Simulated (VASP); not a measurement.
# Band-edge properties of BaTe

The runs below take BaTe at its given cell and follow the band edges through several levels. The start is a computed cell from the Materials Project.

Program: VASP 6.6.1. Level of theory: LDA; plane waves and PAW (Ba_sv, Te), in the first sound run; inputs show where later runs differ. Results are calculated unless marked as measured.

This is a report of a sequence of runs, with most program output left out.

### 1. The structure

Symmetry: Pm-3m, No. 221, cubic system. The conventional cell has a = 4.262 Å, b = 4.262 Å, c = 4.262 Å, α = 90.00°, β = 90.00°, γ = 90.00°. Nearest to Ba lie 8 Te at 3.69 Å. Nearest to Te lie 8 Ba at 3.69 Å. Farther neighbours and most contacts between anions are not listed.

### 2. Relaxation of the atoms

The cell is kept as given; the atoms are relaxed first, so that no residual force shifts the band edges.

The input, INCAR:

```
SYSTEM = BaTe
PREC = Accurate
ENCUT = 400
EDIFF = 1E-06
NELM = 100
ISMEAR = 0
SIGMA = 0.02
LREAL = .FALSE.
ALGO = Normal
GGA = CA
NBANDS = 14
LORBIT = 11
LWAVE = .FALSE.
LCHARG = .FALSE.
KPAR = 4
IBRION = 2
NSW = 40
ISIF = 2
EDIFFG = -0.005
```

The input, POSCAR:

```
BaTe
1.0
    4.2624660000      0.0000000000      0.0000000000
    0.0000000000      4.2624660000      0.0000000000
    0.0000000000      0.0000000000      4.2624660000
Ba Te
1 1
Direct
    0.0000000000      0.0000000000      0.0000000000
    0.5000000000      0.5000000000      0.5000000000
```

The input, KPOINTS:

```
Automatic mesh
0
Gamma
6 6 6
0 0 0
```

Potentials, in the order of the species: Ba_sv and Te (LDA family, release 64).

Launch:

```bash
$ mpirun -np 4 vasp_std
```

Elapsed: 6.2 s, on 4 MPI ranks of Intel Xeon Platinum 8488C (Sapphire Rapids), shared host; peak memory 0.57 GiB; 22 s of CPU time.

The gap is read at the computed k points alone, so it is an upper bound if they miss the band edges. Harder data sets than Ba_sv exist (the GW ones), and pressures, volumes and forces can shift noticeably with them. The run keeps the 48 symmetry operations of its start, so it cannot find a distortion of lower symmetry.

The forces vanish from the start, and no atom moves.

Numbers from this step:

```yaml
scf_cycles: 13
electrons: 16
bands: 14
irreducible_k_points: 20
symmetry_operations: 48
free_energy_toten: -9.311 eV
fermi_energy: 3.767 eV
pressure: -2.847 GPa
metallic: no
valence_top_at_k: 0.5, 0.5, 0
conduction_bottom_at_k: 0, 0, 0
least_direct_gap_at_k: 0.5, 0.5, 0
gap_on_the_k_mesh: 0.6615 eV
least_direct_gap_on_the_k_mesh: 0.8373 eV
```

### 3. Bands on a dense mesh

A dense even mesh and a path are solved together, since either alone can miss a band edge.

INCAR: that of step 2 with these lines changed.

```diff
@@ -10,3 +10,3 @@
 GGA = CA
-NBANDS = 14
+NBANDS = 20
 LORBIT = 11
@@ -15,5 +15,2 @@
 KPAR = 4
-IBRION = 2
-NSW = 40
 ISIF = 2
-EDIFFG = -0.005
```

POSCAR is that of step 2.

The input, KPOINTS:

```
Automatic mesh
0
Gamma
10 10 10
0 0 0
```

The input, KPOINTS_OPT:

```
Line mode
24
Line-mode
Reciprocal
  0.00000000   0.00000000   0.00000000 GAMMA
  0.00000000   0.50000000   0.00000000 X

  0.00000000   0.50000000   0.00000000 X
  0.50000000   0.50000000   0.00000000 M

  0.50000000   0.50000000   0.00000000 M
  0.00000000   0.00000000   0.00000000 GAMMA

  0.00000000   0.00000000   0.00000000 GAMMA
  0.50000000   0.50000000   0.50000000 R

  0.50000000   0.50000000   0.50000000 R
  0.00000000   0.50000000   0.00000000 X

  0.50000000   0.50000000   0.00000000 M
  0.50000000   0.50000000   0.50000000 R
```

Launch:

```bash
$ mpirun -np 4 vasp_std
```

It took 39 s on 4 MPI ranks; peak memory 0.84 GiB.

Numbers from this step:

- SCF cycles: 12
- bands: 20
- irreducible k-points: 56
- free energy (TOTEN): -9.316 eV
- Fermi energy: 3.725 eV
- pressure: -2.869 GPa
- least gap on mesh and path: 0.6673 eV
- least direct gap on mesh and path: 0.8431 eV

The electronic bands at the labelled points (eV, zero at the valence-band top; v1 is the highest filled band, c1 the lowest empty one):

```
          point     v3     v2     v1    c1    c2    c3    c4
              Γ  -0.38  -0.38  -0.38  0.67  0.67  2.14  4.49
0.48 of the way  -2.22  -0.62  -0.62  0.96  2.13  3.89  4.66
              X  -3.42  -0.88  -0.88  1.44  4.81  4.82  4.83
0.48 of the way  -2.87  -1.52  -0.55  1.61  3.28  3.63  4.15
              M  -2.04  -2.04   0.00  0.84  2.43  2.85  2.85
0.48 of the way  -2.35  -1.59  -0.55  1.68  2.94  3.32  3.47
              Γ  -0.38  -0.38  -0.38  0.67  0.67  2.14  4.49
0.48 of the way  -1.80  -1.76  -1.76  2.52  2.52  3.52  4.66
              R  -2.91  -2.91  -2.91  4.65  4.65  4.65  6.21
0.48 of the way  -2.61  -2.17  -1.30  2.43  2.61  3.02  5.52
              X  -3.42  -0.88  -0.88  1.44  4.81  4.82  4.83
      jump to M  -2.04  -2.04   0.00  0.84  2.43  2.85  2.85
0.48 of the way  -2.48  -2.48  -1.76  2.06  3.53  3.53  4.64
              R  -2.91  -2.91  -2.91  4.65  4.65  4.65  6.21
```

Of the projections kept (Ba, Te), the largest for each band there; the rest of the weight can lie on other orbitals:

```
point       v3       v2       v1       c1       c2       c3       c4
    Γ  Te 0.95  Te 0.95  Te 0.95  Ba 0.95  Ba 0.95  Ba 0.50  Ba 0.96
    X  Te 0.79  Te 0.81  Te 0.81  Ba 1.00  Te 1.00  Ba 0.76  Te 0.55
    M  Te 0.85  Te 0.85  Te 1.00  Ba 0.93  Ba 0.76  Ba 0.93  Ba 0.93
    Γ  Te 0.95  Te 0.95  Te 0.95  Ba 0.95  Ba 0.95  Ba 0.50  Ba 0.96
    R  Te 0.76  Te 0.76  Te 0.76  Ba 0.67  Ba 0.67  Ba 0.67  Ba 0.69
    X  Te 0.79  Te 0.81  Te 0.81  Ba 1.00  Te 1.00  Ba 0.76  Te 0.55
```

At this level the gap is 0.67 eV. At -2.9 GPa the cell is away from the equilibrium volume of this level: left free, it would shrink.

(Continued.)

[Lines on the potential files, build, host, timing and source positions are cut from VASP's logs without a mark.]

[Logs are printed without paths, hosts, clocks, repeated set-up lines and the standing remarks that a program may print on its own settings, such as how far it seeks lower states.]

[Hosts, paths, dates, database ids (printed as entryN), source tags and the programs' standing remarks are cut or masked in the printed files.]

[In band tables of VASP the shares of atoms and orbitals are scaled to a sum of 1 inside the atoms' spheres.]
